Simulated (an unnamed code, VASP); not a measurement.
## One calculation of Mg2ZnO3, two programs

```
CELL_PARAMETERS angstrom
3.03300 0.00000 0.00000
-1.51650 2.62665 0.00000
0.00000 0.00000 7.40332
ATOMIC_POSITIONS crystal
Mg 0.33333 0.66667 0.66580
Mg 0.66667 0.33333 0.33420
Zn 0.00000 0.00000 0.00000
O 0.33333 0.66667 0.17262
O 0.66667 0.33333 0.82738
O 0.00000 0.00000 0.50000
```

Alike in both runs: task single point; functional LDA; k mesh 9 × 9 × 4; occupations gaussian, width 0.05 eV; no spin polarisation.

|  | VASP | unnamed code |
| --- | --- | --- |
| version | VASP 6.6.1 | unnamed code |
| potentials or method | VASP PAW LDA potentials, release 64 (Mg_sv, Zn, O), cutoff 600 eV | scalar-relativistic, plane waves, PAW |
| valence electrons in the cell | 50 | 50 |

The unnamed code gave:

- gap on the k mesh at the Fermi level (eV): 2.83
- rms of the force components (eV/Å): 0.074

**Question.** Estimate VASP's values.

**Answer.** gap on the k mesh at the Fermi level (eV): 2.84; rms of the force components (eV/Å): 0.071.

LDA's correlation is that of Perdew and Zunger in VASP and of Perdew and Wang (1992) in the unnamed code. Atom by atom the forces differ by 0.003 eV/Å (rms over components).

Noted on VASP's run: the cutoff is short for stress, so the pressure is rough.

Refining the calculation:

A setting needs another look in the VASP run above. ENCUT = 600 eV leaves little margin over the default cutoff (ENMAX) of the Mg_sv potential. An incomplete basis shows most in the stress, where it acts as a false pressure (Pulay stress), and so also in a relaxed cell. The usual choice for stresses is about 1.3 times the largest ENMAX.

The run was repeated with this line in the INCAR, and nothing else changed:

```
ENCUT = 650
```

|  | first run | second run |
| --- | --- | --- |
| pressure (GPa) | -11.48 | -11.73 |
| gap on the k mesh (eV) | 2.84 | 2.84 |
| largest force on an atom (eV/Å) | 0.213 | 0.210 |

With the change the pressure falls by 0.25 GPa. As far as this setting goes, the second run's values are the better ones. The other settings and the input cell are as before, and weren't tested.

Both runs used VASP 6.6.1, the later one in a build with local bug fixes that don't change this comparison.

Launch commands:

- VASP: `mpirun -np 1 vasp_std > vasp.out`
- unnamed code: `dft run input.yaml --threads 2 --pin off --max-ram 4096MiB --backend cpu --events-out ev --progress --plain --runs-dir out`
